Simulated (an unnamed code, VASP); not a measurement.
# Cross-check of PtS2 between VASP and the unnamed code, part 2 of 2

Wanted: the spread between two codes on one cell, functional and k mesh. The cell is taken from a series of runs on this material, whose earlier steps may have relaxed, scaled, displaced or heated it; both programs get it as it stands. Other levels of theory on this material are compared in a session of their own.

VASP 6.6.1 and the unnamed code.

So far: Set-up; VASP: zone-centre phonons, PBE with D3(BJ).

## 3. The unnamed code: zone-centre phonons, PBE with D3(BJ)

Level of this step: the unnamed code beside VASP: Kohn-Sham DFT, plane waves, PBE with D3(BJ) (unnamed code).

The unnamed code runs on its PAW soft_1 files.

The same cell, functional and mesh now go to the unnamed code, which takes its cutoff from its data sets.

Input file input.yaml:

```yaml
crystal:
  lattice:
    - [3.5414714753, 0.0, 0.0]
    - [-1.7707357377, 3.0670042644, 0.0]
    - [0.0, 0.0, 28.5999712]
  atoms:
    - { symbol: Pt, position: [0.0, 0.0, 0.3216786456] }
    - { symbol: S, position: [0.3333333333, 0.6666666667, 0.3650994593] }
    - { symbol: S, position: [0.6666666667, 0.3333333333, 0.2782578319] }
  periodic: [true, true, false]
kpoints:
  mp_grid: { grid: [9, 9, 1] }
hamiltonian:
  xc: pbe
  dispersion: d3bj
  pseudopotentials: { kind: paw, paw: { folder: soft_1 } }
scf:
  occupations: { method: fixed }
output:
  eigenvalues: true
phonons:
  method: dfpt
```

Started as:

```sh
> dft run input.yaml --threads 8 --pin off --max-ram 20480MiB --backend cpu --events-out ev --progress --plain --runs-dir out
```

Numbers of over 12 decimals in the logs are rounded to 6 here.

What it wrote:

```text
Warning: crystal.symmetry: narrowed to the stabiliser of the run's FFT grids — unitary ops 12 → 6. A phonons.method: dfpt run fills in the rows of the dynamical matrix that it does not solve by its symmetry operations, which is exact only for operations that map its FFT grids onto themselves: filled in by any other, the frequencies could depend on the order in which like atoms are typed, or, by more than the grids' own error, on where the crystal sits among the grids' points. Excluded: 6 operations. The run can therefore solve more perturbations, solve them on more k-points, or both, and cost more. [rest of the remark cut]
Engine: dft, aarch64-unknown-linux-gnu
Pseudopotentials: kind: paw
Pseudopotential: Pt, paw, valence charge 18, recommended cutoff 420 eV (normal), soft_1/Pt.paw
Pseudopotential: S, paw, valence charge 6, recommended cutoff 420 eV (normal), soft_1/S.paw
Functional definition: PBE
  parameter kappa = 0.804
  parameter beta = 0.066725
  exchange = pbe_x(kappa = kappa, mu = beta*pi^2/3)
  correlation = pbe_c(beta = beta)
Crystal: 3 atoms, lattice volume = 310.645 Å³
Basis set: ecut = 420 eV, 5993 PW (Γ), exchange–correlation on 48×48×384 points (8 copies of the dense FFT grid, shifted against one another)
Bands: 19, of which v1, the nominal top of the filled ones, is band 15 counted from 1 (14 counted from 0)
Symmetry: 12 space group operations
k-points: 25 of 81 (irreducible under 2 space group operations, time reversal used)
Non-local potential: Pt, projectors of the file, l = 0: 3, l = 1: 2, l = 2: 2, l = 3: 1
Non-local potential: S, projectors of the file, l = 0: 2, l = 1: 2, l = 2: 1
PAW form: soft (Blöchl's): semilocal exchange-correlation on the pseudo side does not see the compensation charge
PAW one-centre angular grid: Pt, 590 points (default); XC on 64 Gauss nodes
PAW one-centre angular grid: S, 110 points (default); XC on 64 Gauss nodes
Initial density: superposition of atomic densities (neutral atoms: chi_scale 0, normalization atom)
Initial wavefunctions: pseudopotential atomic-orbital guess
Functional: x = pbe(κ = 0.804, μ = 0.219515), c = pbe(β = 0.066725)
SCF iter   1: F=—  HF=-14332.095704 eV  |F-HF|=—  |Δ(HF+E_count)|=         —  Δρ=4.31e-2  dr2=7.02e0  ethr=3.10e-3  ⟨swp⟩=7.9  Hψ=3099  notcnv=0  defer=49
preconditioner: auto → none  [insulator: Δε(μ)=1.784 eV  Ē_g=9.248 eV  n_scr=16 (ndim 8)  ℏωp=9.9 eV  f_vac=0.778  ε∞_Penn≈2.1]
SCF iter   2: F=—  HF=-14333.222990 eV  |F-HF|=—  |Δ(HF+E_count)|=    1.13e0  Δρ=4.34e-2  dr2=1.20e1  ethr=3.10e-3  ⟨swp⟩=5.4  Hψ=1815  notcnv=0  defer=50
SCF iter   3: F=—  HF=-14330.866697 eV  |F-HF|=—  |Δ(HF+E_count)|=    2.36e0  Δρ=1.25e-2  dr2=5.63e-1  ethr=3.10e-3  ⟨swp⟩=4.9  Hψ=1615  notcnv=0  defer=50
SCF iter   4: F=—  HF=-14330.772982 eV  |F-HF|=—  |Δ(HF+E_count)|=   9.37e-2  Δρ=3.23e-3  dr2=3.88e-2  ethr=1.88e-3  ⟨swp⟩=3.8  Hψ=1115  notcnv=0  defer=50
SCF iter   5: F=—  HF=-14330.765087 eV  |F-HF|=—  |Δ(HF+E_count)|=   7.90e-3  Δρ=7.51e-4  dr2=2.62e-3  ethr=1.29e-4  ⟨swp⟩=3.7  Hψ=1099  notcnv=0  defer=50
SCF iter   6: F=—  HF=-14330.764601 eV  |F-HF|=—  |Δ(HF+E_count)|=   4.85e-4  Δρ=1.58e-4  dr2=2.46e-4  ethr=8.72e-6  ⟨swp⟩=3.6  Hψ=1092  notcnv=0  defer=50
SCF iter   7: F=—  HF=-14330.764546 eV  |F-HF|=—  |Δ(HF+E_count)|=   5.54e-5  Δρ=3.15e-5  dr2=1.29e-6  ethr=8.20e-7  ⟨swp⟩=3.5  Hψ=1015  notcnv=0  defer=50
SCF iter   8: F=—  HF=-14330.764666 eV  |F-HF|=—  |Δ(HF+E_count)|=   1.20e-4  Δρ=7.92e-6  dr2=3.96e-7  ethr=4.29e-9  ⟨swp⟩=4.0  Hψ=1277  notcnv=0  defer=50
SCF iter   9: F=—  HF=-14330.764665 eV  |F-HF|=—  |Δ(HF+E_count)|=   5.69e-8  Δρ=1.87e-6  dr2=1.51e-8  ethr=1.32e-9  ⟨swp⟩=2.6  Hψ=737  notcnv=0  defer=50
SCF iter  10: F=—  HF=-14330.764665 eV  |F-HF|=—  |Δ(HF+E_count)|=  9.26e-10  Δρ=2.98e-7  dr2=1.02e-10  ethr=5.04e-11  ⟨swp⟩=3.4  Hψ=999  notcnv=0  defer=50
SCF iter  11: F=-14330.764665 eV  HF=-14330.764665 eV  |F-HF|=9.09e-12  |Δ(HF+E_count)|=  1.60e-10  Δρ=6.13e-8  dr2=8.79e-12  ethr=1.00e-12  ⟨swp⟩=26.9  Hψ=6558  notcnv=0
SCF 1 converged in 11 iterations: F = -14330.764665 eV  dr2 = 8.79e-12
  greatest PAW one-centre occupation: 1.000 electrons in one spin orbital (limit 2), on the Pt atom at site 0 (counted from 0), in its partial waves of l = 0
DFPT response loops at Γ: preconditioner auto → none (the input reference at scf.mixing.eps_inf says where Resta's filter doesn't serve); β = 0.50; Broyden in place of MSR1
SCF converged after 11 iterations
Free energy (F): -14330.764665 eV
Harris-Foulkes:  -14330.764665 eV  (|F-HF|=9.09e-12)
Internal energy: -14330.764665 eV  (E = F + TS)
E sigma→0 (E₀):  -14330.764665 eV
Fermi energy:    -6.378651 eV
--- Per-component energies (eV) ---
  E_band       = -807.750822
  E_kinetic    = 805.345340
  E_local      = -47977.436479  (includes V_loc(G=0)·N_el)
  E_nonlocal   = 271.799646
  E_hartree    = 23432.294723
  E_xc         = -409.289050
  E_vxc        = -435.666442  (∫ρ·V_xc dr)
  E_paw        = -10700.379681  (= ΣΔE_a)
  E_vpaw       = -336.383534  (= ΣTr[D̂ρ^β])
  E_aug_tail   = 0.001112  (compensation charges beyond the density's cutoff)
  E_ewald      = 20247.727196
  E_disp       = -0.827471  (pairwise vdW)
  E_smearing   = -0.000000  (= −TS)
  E_closure    = 0.000000  (closes the sum)
  Σ components = -14330.764665   (vs F -14330.764665, Δ=0.00e0)
--- Band table (eV; the first three rows and the last of 25) ---
  k-point 0: bands = [... 11 lower, -7.1700, -7.0568, -6.5869, -6.5869, -3.1022, -3.1022, -0.9146, -0.5564]
  k-point 1: bands = [... 11 lower, -7.7423, -6.8323, -6.5225, -6.3787, -3.7847, -3.2940, -0.5679, -0.2818]
  k-point 2: bands = [... 11 lower, -8.3026, -6.6397, -6.6142, -6.4605, -4.5428, -3.5281, 0.0385, 0.2281]
  k-point 24: bands = [... 11 lower, -8.3571, -7.9029, -7.4554, -6.4533, -4.4397, -3.7622, 0.4507, 1.0730]
--- Phonons (Γ-DFPT): 6 representative perturbations + reference, on 25 of 81 k-points (Σ response iterations 29) ---
  ASR residual: 2.127e-4 → 0.000e0 eV/Å²; symmetrization residual: 1.778e-5 eV/Å²
  The last average, over the group as it would stand without the narrowing to the FFT grids, took up to 1.468e-6 eV/Å² of the zone centre's force constants
  pairwise dispersion correction: d3bj (s6 = 1.0, s8 = 0.7875, a1 = 0.4289, a2_bohr = 4.4407), with the weights of each atom's references fixed at the reference crystal's, and the forces and stress that the weights' published response gives there kept as a pressure on the atom's counted neighbours (hamiltonian.dispersion)
  ASR residual per site (eV/Å²): 2.13e-4 6.51e-5 6.31e-5
  Γ frequencies (cm⁻¹): 0.00 0.00 0.00 291.64 291.64 314.37 314.37 319.53 330.22
  non-analytic LO–TO correction: not included (Born effective charges unavailable; polar crystals: no LO–TO splitting at Γ)
```

Elapsed: 17 s, on 8 threads of Arm Neoverse V1, shared host; peak memory 1.1 GiB.

## 4. Differences

Known differences besides the potentials themselves: fixed occupations in the unnamed code, narrow Gaussian smearing in VASP; the unnamed code cuts the interaction across the vacuum, VASP repeats the sheet with a dipole correction (LDIPOL); the data sets hold 30 valence electrons in the unnamed code (on its PAW soft_1 files) and 22 in VASP; the cutoff is 420 eV in the unnamed code and 500 eV in VASP; the unnamed code takes the dispersion share of the force constants at frozen C6 weights, VASP differentiates the full forces; VASP uses finite displacements, the unnamed code perturbation theory. Total energies have different zeros and are not compared.

Compared:

| quantity | unnamed code | VASP | difference |
| --- | --- | --- | --- |
| optical mode 1 to 2 (cm⁻¹) | 291.6 | 290.5 | +0.41 % |
| optical mode 3 to 4 (cm⁻¹) | 314.4 | 313.8 | +0.20 % |
| optical mode 5 (cm⁻¹) | 319.5 | 319.7 | -0.06 % |
| optical mode 6 (cm⁻¹) | 330.2 | 329.6 | +0.18 % |

Modes are paired by rising frequency, not by their patterns, so a pair may set unlike modes beside each other; they are those without the splitting of longitudinal modes. Where the cell holds vacuum, a pressure given here is an average over it and none of the material.

## 5. Summary of results

```json
{"r.m.s. difference of the optical zone-centre modes, each program's sorted by frequency (zone-centre phonons, PBE with D3(BJ))": "0.81 cm⁻¹"}
```

In words: The r.m.s. difference of the optical zone-centre modes, each program's sorted by frequency is 0.81 cm⁻¹ (zone-centre phonons, PBE with D3(BJ)). The data sets hold unlike numbers of valence electrons (30 in the unnamed code and 22 in VASP), so part of the differences may come from the potentials. 10 further pairs of this series are not shown here. How closely two codes agree says nothing of how well the functional describes the real material.

[Lines on the potential files, build, host, timing and source positions are cut from VASP's logs without a mark.]

[Logs are printed without paths, hosts, clocks, repeated set-up lines and the standing remarks that a program may print on its own settings, such as how far it seeks lower states.]

[Hosts, paths, dates, database ids (printed as entryN), source tags and the programs' standing remarks are cut or masked in the printed files.]

[VASP runs that did not converge can be left out without a line of their own.]
